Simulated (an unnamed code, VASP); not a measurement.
# PtSeS in two plane-wave programs, part 3 of 3

One calculation is typed for both programs; each brings its own data sets. How far apart do they land? The cell is taken from a series of runs on this material, whose earlier steps may have relaxed, scaled, displaced or heated it; both programs get it as it stands.

VASP 6.6.1 and the unnamed code.

So far: The starting structure; the unnamed code: zone-centre phonons, PBEsol, pair 1; VASP: zone-centre phonons, PBEsol, pair 1; Comparison.

## (5) VASP: zone-centre phonons, PBEsol, pair 2

Level of this step: PBEsol; plane waves and PAW (Pt, S, Se) (VASP).

Second derivatives magnify differences that forces hide, and they need a tight electronic threshold.

File INCAR:

```
SYSTEM = PtSeS
PREC = Accurate
ENCUT = 500
EDIFF = 1E-08
NELM = 120
ISMEAR = 0
SIGMA = 0.01
LREAL = .FALSE.
ALGO = Normal
GGA = PS
NBANDS = 17
LASPH = .TRUE.
LORBIT = 11
LWAVE = .FALSE.
LCHARG = .FALSE.
ISIF = 2
LDIPOL = .TRUE.
IDIPOL = 3
DIPOL = 0.5 0.5 0.332
LVHAR = .TRUE.
IBRION = 8
GGA_COMPAT = .FALSE.
EFERMI = MIDGAP
NELMDL = -8
KPAR = 2
```

File POSCAR:

```
PtSeS
1.0
    3.5798218442      0.0000000000      0.0000000000
   -1.7899109221      3.1315319779      0.0000000000
    0.0000000000      0.0000000000     30.0000000000
Pt S Se
1 1 1
Direct
    0.9999076232      0.9998152464      0.3337363109
    0.3322644500      0.6645288999      0.3737821846
    0.6678279268      0.3356558536      0.2891481712
```

File KPOINTS:

```
Automatic mesh
0
Gamma
9 9 1
0 0 0
```

Potentials, in the order of the species: Pt, S and Se (PBE family, release 64).

Launch:

```sh
$ mpirun -np 2 vasp_std
```

Numbers of over 12 decimals in the logs are rounded to 6 here.

Log:

```text
[banner, memory and clock lines left out]
running    2 mpi-ranks, on    1 nodes
[...]
[... a notice as in an earlier step ...]

 LDA part: xc-table for (Slater+PW92), standard interpolation
 POSCAR, INCAR and KPOINTS ok, starting setup
[...]
entering main loop
       N       E                     dE             d eps       ncg     rms          rms(c)
DAV:   1     0.174579619940E+03    0.17458E+03   -0.66657E+03   850   0.874E+02
DAV:   2     0.202560197644E+01   -0.17255E+03   -0.16327E+03  1435   0.160E+02
DAV:   3    -0.171353339263E+02   -0.19161E+02   -0.19065E+02  1079   0.697E+01
DAV:   4    -0.174625879038E+02   -0.32725E+00   -0.32666E+00  1216   0.108E+01
[...]
DAV:  30    -0.163042592001E+02   -0.44463E-07    0.12663E-10   852   0.455E-05    0.386E-05
DAV:  31    -0.163042592199E+02   -0.19813E-07    0.25185E-10   921   0.408E-05    0.118E-05
DAV:  32    -0.163042592262E+02   -0.62441E-08    0.37132E-10   879   0.180E-05
   1 F= -.16304259E+02 E0= -.16304259E+02  d E =0.000000E+00
[...]
RMM:   9    -0.741619041313E-01   -0.20942E-07   -0.11386E-09  1564   0.147E-04    0.430E-05
RMM:  10    -0.741618280212E-01    0.76110E-07    0.36697E-08  1560   0.641E-05    0.209E-05
RMM:  11    -0.741618264197E-01    0.16015E-08    0.10509E-08  1526   0.499E-05    0.498E-06
 first order change of Fermi-energy   0.58521E+00
 force on displaced ion       3 direction 2 :  -0.000  -9.596   0.029
 Linear response progress:
  Degree of freedom:   9/  9
       N       E                     dE             d eps       ncg     rms          rms(c)
RMM:   1    -0.119060393325E+00   -0.11906E+00    0.55950E-02  2280   0.156E+00
RMM:   2    -0.113751687142E+00    0.53087E-02   -0.46269E-03  1516   0.392E-01    0.255E-01
RMM:   3    -0.112033384736E+00    0.17183E-02   -0.14210E-02  1564   0.443E-01    0.239E-01
RMM:   4    -0.109909338909E+00    0.21240E-02   -0.17052E-03  1504   0.184E-01    0.994E-02
[...]
RMM:  24    -0.110276453516E+00   -0.25648E-07    0.41669E-09  1526   0.211E-05    0.265E-07
RMM:  25    -0.110276476085E+00   -0.22570E-07    0.11662E-09  1603   0.210E-05    0.192E-07
RMM:  26    -0.110276480652E+00   -0.45665E-08    0.16144E-09  1538   0.208E-05    0.118E-07
 first order change of Fermi-energy  -0.31723E+00
 force on displaced ion       3 direction 3 :  -0.000   0.031 -11.099
 Linear response finished
```

OUTCAR, selected parts (step 5):

```text
  Total        0.5157980      0.1134257     -0.0269845      0.0000000      0.0000329      0.0000000
  in kB        2.4572579      0.5403590     -0.1285539      0.0000000      0.0001567      0.0000000
  external PRESSURE =       0.9563543 kB  Pullay stress =       0.0000000 kB

 POSITION                                       TOTAL-FORCE (eV/Angst)
 -----------------------------------------------------------------------------------
      1.78991      3.13095     10.01209         0.000000     -0.000228      0.024220
      0.00000      2.08099     11.21347         0.000000      0.000168     -0.015149
      1.78991      1.05112      8.67445        -0.000000      0.000060     -0.009071
 -----------------------------------------------------------------------------------
    total drift:                               -0.000000      0.000073     -0.000098

[... 1 part as in an earlier step ...]

[... 1 further part left out ...]
```

## (6) the unnamed code: zone-centre phonons, PBEsol, pair 2

The same cell, functional and mesh now go to the unnamed code, which takes its cutoff from its data sets.

The cell is taken from a series of runs on this material, whose earlier steps may have relaxed, scaled, displaced or heated it; both programs get it as it stands.

File input.yaml:

```yaml
crystal:
  lattice:
    - [3.5798218442, 0.0, 0.0]
    - [-1.7899109221, 3.1315319779, 0.0]
    - [0.0, 0.0, 30.0]
  atoms:
    - { symbol: Pt, position: [-9.23768e-05, -0.0001847536, 0.3337363109] }
    - { symbol: S, position: [0.33226445, 0.6645288999, 0.3737821846] }
    - { symbol: Se, position: [0.6678279268, 0.3356558536, 0.2891481712] }
  periodic: [true, true, false]
kpoints:
  mp_grid: { grid: [9, 9, 1] }
hamiltonian:
  xc: pbesol
  pseudopotentials: { kind: paw, paw: { folder: soft_1 }, xc_functional: pbe }
scf:
  occupations: { method: fixed }
output:
  eigenvalues: true
phonons:
  method: dfpt
```

Launch:

```sh
$ dft run input.yaml --threads 4 --pin off --max-ram 16384MiB --backend cpu --events-out ev --progress --plain --runs-dir out
```

Log:

```text
[...]
Crystal: 3 atoms, lattice volume = 336.310 Å³
Basis set: ecut = 420 eV, 6499 PW (Γ), exchange–correlation on 60×60×432 points (8 copies of the dense FFT grid, shifted against one another)
Bands: 24, of which v1, the nominal top of the filled ones, is band 20 counted from 1 (19 counted from 0)
Symmetry: 2 space group operations
k-points: 25 of 81 (time reversal used)
[...]
k-point 2: bands = [... 16 lower, -8.1739, -6.4898, -6.2189, -6.1089, -4.4505, -3.2444, -0.1498, 0.2213]
  k-point 24: bands = [... 16 lower, -8.1647, -7.7097, -7.2747, -6.1750, -4.3521, -3.5463, 0.4164, 1.0400]
[...]
ASR residual: 2.977e-5 → 0.000e0 eV/Å²; symmetrization residual: 1.402e-5 eV/Å²
  ASR residual per site (eV/Å²): 2.98e-5 1.62e-5 1.12e-5
  Γ frequencies (cm⁻¹): 0.00 0.00 0.00 208.92 209.84 224.43 296.70 299.81 321.59
[...]
[key lines of the parts left out:]
SCF converged after 14 iterations
Free energy (F): -18695.597607 eV
Fermi energy:    -5.956773 eV
```

It took 62 s on 4 threads of Arm Neoverse V2, shared host; peak memory 1.3 GiB.

## (7) Side by side

What differs besides the data sets and the points named for the pairs above, as far as they apply: the data sets hold 40 valence electrons in the unnamed code (on its PAW soft_1 files) and 22 in VASP. Total energies have different zeros and are not compared.

Compared:

```
             quantity  unnamed  VASP  difference
optical mode 1 (cm⁻¹)   208.9  209.5     -0.27 %
optical mode 2 (cm⁻¹)   209.8  210.4     -0.27 %
optical mode 3 (cm⁻¹)   224.4  225.5     -0.48 %
optical mode 4 (cm⁻¹)   296.7  296.7     +0.00 %
optical mode 5 (cm⁻¹)   299.8  299.8     +0.01 %
optical mode 6 (cm⁻¹)   321.6  323.3     -0.53 %
```

Modes are paired by rising frequency, not by their patterns, so a pair may set unlike modes beside each other; they are those without the splitting of longitudinal modes. Where the cell holds vacuum, a pressure given here is an average over it and none of the material.

## (8) Outcome

| Property | Result |
| --- | --- |
| r.m.s. difference of the optical zone-centre modes, each program's sorted by frequency (zone-centre phonons, PBEsol, pair 1) | 0.92 cm⁻¹ |
| difference in optical mode 6 (zone-centre phonons, PBEsol, pair 1) | -0.5 % |
| r.m.s. difference of the optical zone-centre modes, each program's sorted by frequency (zone-centre phonons, PBEsol, pair 2) | 0.89 cm⁻¹ |
| difference in optical mode 6 (zone-centre phonons, PBEsol, pair 2) | -0.5 % |

In words: The r.m.s. difference of the optical zone-centre modes, each program's sorted by frequency is 0.92 cm⁻¹ (zone-centre phonons, PBEsol, pair 1). The data sets hold unlike numbers of valence electrons (40 in the unnamed code and 22 in VASP), so part of the differences may come from the potentials. Among the rows given in per cent, the largest difference of the zone-centre phonons, PBEsol, pair 1 pair is in optical mode 6, -0.5 %. Among the rows given in per cent, the largest difference of the zone-centre phonons, PBEsol, pair 2 pair is in optical mode 6, -0.5 %. How closely two codes agree says nothing of how well the functional describes the real material.

## A check: the dipole correction in a response run

Step 3, named below, is in an earlier part.

The input of VASP's phonon run in step 3 combines linear response (IBRION = 8) with the dipole correction (LDIPOL). VASP doesn't warn of that, but in this version the combination can spoil the modes that move atoms along the normal.

The rerun leaves the dipole correction out. Changes to INCAR:

```diff
-LDIPOL = .TRUE.
-IDIPOL = 3
-DIPOL = 0.5 0.5 0.332
-LVHAR = .TRUE.
-KPAR = 2
+KPAR = 8
```

KPAR shares the k points among the ranks. Before and after:

| run | LDIPOL |
| --- | --- |
| first run | on |
| rerun | off |
| finite displacements | on |

The modes in cm⁻¹, with imaginary ones negative and each column sorted, so that a row need not be the same vibration throughout:

| no. | first run | rerun | finite displacements |
| --- | --- | --- | --- |
| 1 | -3.6 | 0.0 | 0.0 |
| 2 | 0.0 | 0.0 | 0.0 |
| 3 | 0.0 | 0.0 | 0.0 |
| 4 | 209.4 | 209.4 | 209.5 |
| 5 | 211.1 | 211.1 | 211.1 |
| 6 | 225.8 | 225.7 | 225.6 |
| 7 | 298.0 | 298.0 | 298.1 |
| 8 | 304.0 | 304.0 | 304.1 |
| 9 | 325.0 | 323.5 | 323.6 |

Finite displacements (IBRION = 6) are an independent check, and do work with the dipole correction. Row by row, the rerun and that check differ by at most 0.2 cm⁻¹. The first run was on 2 MPI ranks of AMD EPYC 9R45 (Zen 5), shared host. The new runs used another build of VASP 6.6.1, on 8 MPI ranks of AMD EPYC (Zen 3) in a virtual machine, shared host.

Other runs of this study shared this setting, and were rerun too (modes are numbered from the lowest):

| run | quantity | first | rerun |
| --- | --- | --- | --- |
| PBEsol phonon run, first cell vector 3.580 Å (step 5) | mode 1 (cm⁻¹) | -3.3 | -0.1 |
|  | mode 9 (cm⁻¹) | 323.3 | 321.9 |

Row by row, the first run and the rerun differ by at most 3.6 cm⁻¹. The other numbers above are still those of the first settings.

[Lines on the potential files, build, host, timing and source positions are cut from VASP's logs without a mark.]

[Logs are printed without paths, hosts, clocks, repeated set-up lines and the standing remarks that a program may print on its own settings, such as how far it seeks lower states.]

[Hosts, paths, dates, database ids (printed as entryN), source tags and the programs' standing remarks are cut or masked in the printed files.]

[VASP runs that did not converge can be left out without a line of their own.]
